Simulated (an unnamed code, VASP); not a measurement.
# SiTe2: VASP beside the unnamed code, part 2 of 2

Wanted: the spread between two codes on one cell, functional and k mesh. The cell is taken from a series of runs on this material, whose earlier steps may have relaxed, scaled, displaced or heated it; both programs get it as it stands.

VASP 6.6.1 and the unnamed code.

So far: Set-up; VASP: zone-centre phonons, PBE.

## 3. The unnamed code: zone-centre phonons, PBE

Level of this step: the unnamed code beside VASP: Kohn-Sham DFT, plane waves, PBE (unnamed code).

The unnamed code runs on its PAW soft_1 files.

The same cell, functional, mesh and smearing now go to the unnamed code, which takes its cutoff from its data sets.

The input, input.yaml:

```yaml
crystal:
  lattice:
    - [3.4707000028, 0.0, 0.0]
    - [-1.7353500014, 3.0986746096, 0.0]
    - [0.0, 0.0, 31.0]
  atoms:
    - { symbol: Si, position: [0.3378589118, 0.6757178234, 0.3225806452] }
    - { symbol: Te, position: [0.6644038775, 0.3288077548, 0.3846168955] }
    - { symbol: Te, position: [0.6644038775, 0.3288077548, 0.2605443949] }
  periodic: [true, true, false]
kpoints:
  mp_grid: { grid: [15, 15, 1] }
hamiltonian:
  xc: pbe
  pseudopotentials: { kind: paw, paw: { folder: soft_1 } }
scf:
  occupations: { method: methfessel_paxton, width: 0.2 }
output:
  eigenvalues: true
phonons:
  method: dfpt
```

Run with:

```sh
$ dft run input.yaml --threads 4 --pin off --max-ram 16384MiB --backend cpu --events-out ev --progress --plain --runs-dir out
```

Numbers of over 12 decimals in the logs are rounded to 6 here.

Output:

```text
Warning: crystal.symmetry: narrowed to the stabiliser of the run's FFT grids — unitary ops 4 → 2. A phonons.method: dfpt run fills in the rows of the dynamical matrix that it does not solve by its symmetry operations, which is exact only for operations that map its FFT grids onto themselves: filled in by any other, the frequencies could depend on the order in which like atoms are typed, or, by more than the grids' own error, on where the crystal sits among the grids' points. Excluded: 2 operations. The run can therefore solve more perturbations, solve them on more k-points, or both, and cost more. [rest of the remark cut]
Engine: dft, aarch64-unknown-linux-gnu
Pseudopotentials: kind: paw
Pseudopotential: Si, paw, valence charge 4, recommended cutoff 420 eV (normal), soft_1/Si.paw
Pseudopotential: Te, paw, valence charge 16, recommended cutoff 420 eV (normal), soft_1/Te.paw
Functional definition: PBE
  parameter kappa = 0.804
  parameter beta = 0.066725
  exchange = pbe_x(kappa = kappa, mu = beta*pi^2/3)
  correlation = pbe_c(beta = beta)
Crystal: 3 atoms, lattice volume = 333.392 Å³
Basis set: ecut = 420 eV, 6461 PW (Γ), exchange–correlation on 48×48×432 points (8 copies of the dense FFT grid, shifted against one another)
Bands: 22, of which v1, the nominal top of the filled ones, is band 18 counted from 1 (17 counted from 0)
Symmetry: 4 space group operations
k-points: 64 of 225 (irreducible under 2 space group operations, time reversal used)
Non-local potential: Si, projectors of the file, l = 0: 2, l = 1: 2, l = 2: 1
Non-local potential: Te, projectors of the file, l = 0: 2, l = 1: 2, l = 2: 2, l = 3: 1
PAW form: soft (Blöchl's): semilocal exchange-correlation on the pseudo side does not see the compensation charge
PAW one-centre angular grid: Si, 110 points (default); XC on 64 Gauss nodes
PAW one-centre angular grid: Te, 590 points (default); XC on 64 Gauss nodes
Initial density: superposition of atomic densities (neutral atoms: chi_scale 0, normalization atom)
Initial wavefunctions: pseudopotential atomic-orbital guess
Functional: x = pbe(κ = 0.804, μ = 0.219515), c = pbe(β = 0.066725)
iter 1 solved again at ethr=1.89e-3 eV; its pass at ethr=3.10e-3 eV (dr2=6.81e-1 eV) is discarded
SCF iter   1: F=—  HF=-14595.136752 eV  |F-HF|=—  |Δ(HF+E_count)|=         —  Δρ=8.54e-3  dr2=7.12e-1  ethr=1.89e-3  ⟨swp⟩=1.4  Hψ=13247  notcnv=0
preconditioner: auto → LDOS  [metal: Δε(μ)=0.050 eV  Ē_g=8.055 eV  σ=0.200 eV  W_gap=0.21  n_scr=18 (ndim 8)  ℏωp=8.1 eV  f_vac=0.730  D(μ)=1.44/eV (n_scr^D=8)  β→1.0]
SCF iter   2: F=—  HF=-14595.075032 eV  |F-HF|=—  |Δ(HF+E_count)|=   6.17e-2  S|Δr|=    0.00e0  Δρ=4.01e-3  dr2=3.23e-1  ethr=1.89e-3  ⟨swp⟩=4.7  Hψ=3518  notcnv=0  defer=4
SCF iter   3: F=—  HF=-14595.026742 eV  |F-HF|=—  |Δ(HF+E_count)|=   4.83e-2  S|Δr|=    0.00e0  Δρ=1.29e-3  dr2=1.75e-2  ethr=8.98e-4  ⟨swp⟩=3.7  Hψ=3417  notcnv=0  defer=11
SCF iter   4: F=—  HF=-14595.023748 eV  |F-HF|=—  |Δ(HF+E_count)|=   2.99e-3  S|Δr|=    0.00e0  Δρ=2.05e-4  dr2=2.19e-4  ethr=4.87e-5  ⟨swp⟩=3.7  Hψ=2936  notcnv=0  defer=9
SCF iter   5: F=—  HF=-14595.023818 eV  |F-HF|=—  |Δ(HF+E_count)|=   7.03e-5  S|Δr|=    0.00e0  Δρ=3.60e-5  dr2=3.61e-6  ethr=6.10e-7  ⟨swp⟩=3.8  Hψ=3167  notcnv=0  defer=8
SCF iter   6: F=—  HF=-14595.023867 eV  |F-HF|=—  |Δ(HF+E_count)|=   4.89e-5  S|Δr|=    0.00e0  Δρ=6.69e-6  dr2=2.01e-7  ethr=1.00e-8  ⟨swp⟩=3.3  Hψ=3180  notcnv=0  defer=8
SCF iter   7: F=—  HF=-14595.023867 eV  |F-HF|=—  |Δ(HF+E_count)|=   1.41e-7  S|Δr|=    0.00e0  Δρ=1.46e-6  dr2=6.65e-9  ethr=5.58e-10  ⟨swp⟩=3.1  Hψ=3106  notcnv=0  defer=8
SCF iter   8: F=—  HF=-14595.023867 eV  |F-HF|=—  |Δ(HF+E_count)|=   2.41e-8  S|Δr|=    0.00e0  Δρ=4.49e-7  dr2=6.85e-10  ethr=1.85e-11  ⟨swp⟩=4.0  Hψ=3537  notcnv=0  defer=8
SCF iter   9: F=—  HF=-14595.023867 eV  |F-HF|=—  |Δ(HF+E_count)|=   2.44e-9  S|Δr|=    0.00e0  Δρ=8.94e-8  dr2=2.22e-11  ethr=1.90e-12  ⟨swp⟩=2.7  Hψ=2899  notcnv=0  defer=9
SCF iter  10: F=-14595.023867 eV  HF=-14595.023867 eV  |F-HF|=1.44e-10  |Δ(HF+E_count)|=  9.44e-10  S|Δr|=    0.00e0  Δρ=2.04e-8  dr2=9.74e-13  ethr=1.00e-12  ⟨swp⟩=16.7  Hψ=11960  notcnv=0
SCF 1 converged in 10 iterations: F = -14595.023867 eV  dr2 = 9.74e-13
  greatest PAW one-centre occupation: 0.998 electrons in one spin orbital (limit 2), on the Te atom at site 1 (counted from 0), in its partial waves of l = 2
DFPT response loops at Γ: preconditioner auto → none (partly filled bands, converged f_vac=0.735); β = 0.50; Broyden in place of MSR1
SCF converged after 10 iterations
Stability not checked: this state was not tested for a lower state beside it, because cold or Methfessel-Paxton smearing, or corrected tetrahedra, fill the levels in a way that the test cannot read (fill_not_monotonic; see scf.lower_state_search)
Free energy (F): -14595.023867 eV
Harris-Foulkes:  -14595.023867 eV  (|F-HF|=1.44e-10)
Internal energy: -14595.023368 eV  (E = F + TS)
E sigma→0 (E₀):  -14595.023742 eV
Entropy (-TS):   -0.000499 eV (-0.166 meV/atom)
Fermi energy:    -4.686854 eV
--- Per-component energies (eV) ---
  E_band       = -989.423788
  E_kinetic    = 383.629159
  E_local      = -64118.926343  (includes V_loc(G=0)·N_el)
  E_nonlocal   = 152.534642
  E_hartree    = 31816.776750
  E_xc         = -301.403885
  E_vxc        = -251.460542  (∫ρ·V_xc dr)
  E_paw        = -9850.936857  (= ΣΔE_a)
  E_vpaw       = -788.754379  (= ΣTr[D̂ρ^β])
  E_aug_tail   = 0.000223  (compensation charges beyond the density's cutoff)
  E_ewald      = 27323.302944
  E_smearing   = -0.000499  (= −TS)
  E_closure    = -0.000000  (closes the sum)
  Σ components = -14595.023867   (vs F -14595.023867, Δ=0.00e0)
--- Band table (eV; the first three rows and the last of 64) ---
  k-point 0: bands = [... 14 lower, -4.1845, -3.7487, -3.5818, -3.0103, -2.6730, -1.0715, -0.9218, -0.7921]
  k-point 1: bands = [... 14 lower, -4.9688, -3.9224, -3.5661, -3.2648, -2.7853, -1.2301 (-1.2301°), -0.7666, -0.6652]
  k-point 2: bands = [... 14 lower, -6.2199, -4.7230, -4.3231, -3.0900, -3.0751, -1.7007 (-1.7007°), -0.4591, -0.4269]
  k-point 63: bands = [... 14 lower, -8.8028, -8.2552, -6.6227, -5.7808, -4.7524, -2.6308, -0.7601, -0.6167]
  ° read free of the cell's end (the report's vacuum.weakly_bound_levels)
--- Phonons (Γ-DFPT): 9 representative perturbations + reference, on 64 of 225 k-points (Σ response iterations 33) ---
  ASR residual: 3.369e-5 → 0.000e0 eV/Å²; symmetrization residual: 9.553e-6 eV/Å²
  The last average, over the group as it would stand without the narrowing to the FFT grids, took up to 2.729e-6 eV/Å² of the zone centre's force constants
  ASR residual per site (eV/Å²): 2.16e-5 3.37e-5 3.29e-5
  Γ frequencies (cm⁻¹): 0.00 0.00 0.00 59.80 60.88 112.80 148.38 168.12 172.89
  non-analytic LO–TO correction: not included (Born effective charges unavailable; polar crystals: no LO–TO splitting at Γ)
```

Run time: 1.7 min. Hardware: 4 threads of Arm Neoverse V2, shared host; peak memory 1.7 GiB.

## 4. Differences

Known differences besides the potentials themselves: the unnamed code cuts the interaction across the vacuum, VASP repeats the sheet with a dipole correction (LDIPOL); the data sets hold 36 valence electrons in the unnamed code (on its PAW soft_1 files) and 16 in VASP; the cutoff is 420 eV in the unnamed code and 500 eV in VASP. Total energies have different zeros and are not compared.

Both answers:

| quantity | unnamed code | VASP | difference |
| --- | --- | --- | --- |
| frequency 1 of the sorted lists (cm⁻¹) | 0.0 | -160.9 | +160.9 |

That frequency is where the two lists differ most. Here are all the zone-centre modes by rising frequency (cm⁻¹; imaginary ones negative). Three are rigid translations and should lie at zero:

| program | modes |
| --- | --- |
| unnamed code | 0.0, 0.0, 0.0, 59.8, 60.9, 112.8, 148.4, 168.1, 172.9 |
| VASP | -160.9, 0.0, 0.0, 60.0, 61.2, 112.9, 149.5, 169.0, 169.7 |

Not compared: the zone-centre modes one by one (VASP has an acoustic mode far from zero). Where the cell holds vacuum, a pressure given here is an average over it and none of the material.

## 5. Outcome

```yaml
difference_in_frequency_1_of_the_sorted_lists_zone_centre_phonons_pbe: 161 cm⁻¹
```

What this shows: The difference in frequency 1 of the sorted lists is 161 cm⁻¹ (zone-centre phonons, PBE). The data sets hold unlike numbers of valence electrons (36 in the unnamed code and 16 in VASP), so part of the differences may come from the potentials. What causes the difference of the zone-centre phonons, PBE pair stays open here. Such differences can come from data sets, numerical settings and the points named under the comparisons, not from the functional's error against experiment.

## Correction: the dipole correction in a response run

The run discussed here is shown in an earlier part, not in this one.

The input of VASP's phonon run of SiTe2 at PBE combines linear response (IBRION = 8) with the dipole correction (LDIPOL). VASP doesn't warn of that, but in this version the combination can spoil the modes that move atoms along the normal. The modes show it: a free slab can be moved in any direction at no cost, so three of them must be zero, yet only two lie within 10 cm⁻¹ of zero.

The rerun leaves the dipole correction out. Changes to INCAR:

```diff
-LDIPOL = .TRUE.
-IDIPOL = 3
-DIPOL = 0.5 0.5 0.323
-LVHAR = .TRUE.
-KPAR = 2
+KPAR = 8
```

KPAR shares the k points among the ranks. The runs of the test:

| run | LDIPOL |
| --- | --- |
| first run | on |
| rerun | off |
| finite displacements | on |

The modes in cm⁻¹, with imaginary ones negative and each column sorted, so that a row need not be the same vibration throughout:

| no. | first run | rerun | finite displacements | unnamed code, unchanged |
| --- | --- | --- | --- | --- |
| 1 | -160.9 | 0.0 | 0.0 | 0.0 |
| 2 | 0.0 | 0.0 | 0.0 | 0.0 |
| 3 | 0.0 | 0.0 | 0.0 | 0.0 |
| 4 | 60.0 | 60.0 | 60.0 | 59.8 |
| 5 | 61.2 | 61.1 | 61.1 | 60.9 |
| 6 | 112.9 | 112.9 | 113.1 | 112.8 |
| 7 | 149.5 | 149.5 | 149.6 | 148.4 |
| 8 | 169.0 | 169.0 | 169.0 | 168.1 |
| 9 | 169.7 | 174.3 | 174.9 | 172.9 |

Finite displacements (IBRION = 6) are an independent check, and do work with the dipole correction. Row by row, the rerun and that check differ by at most 0.6 cm⁻¹. The first run was on 2 MPI ranks of AMD EPYC 7R43 (Zen 3), shared host. The new runs used another build of VASP 6.6.1, on 8 MPI ranks of AMD EPYC (Zen 4) in a virtual machine, shared host.

Row by row, the first run and the rerun differ most at no. 1 (-160.9 against 0.0 cm⁻¹). Row by row, the rerun and the unnamed code differ by at most 1.5 cm⁻¹. The new values replace the first ones. The other numbers above are still those of the first settings.

[Lines on the potential files, build, host, timing and source positions are cut from VASP's logs without a mark.]

[Logs are printed without paths, hosts, clocks, repeated set-up lines and the standing remarks that a program may print on its own settings, such as how far it seeks lower states.]

[Hosts, paths, dates, database ids (printed as entryN), source tags and the programs' standing remarks are cut or masked in the printed files.]

[VASP runs that did not converge can be left out without a line of their own.]
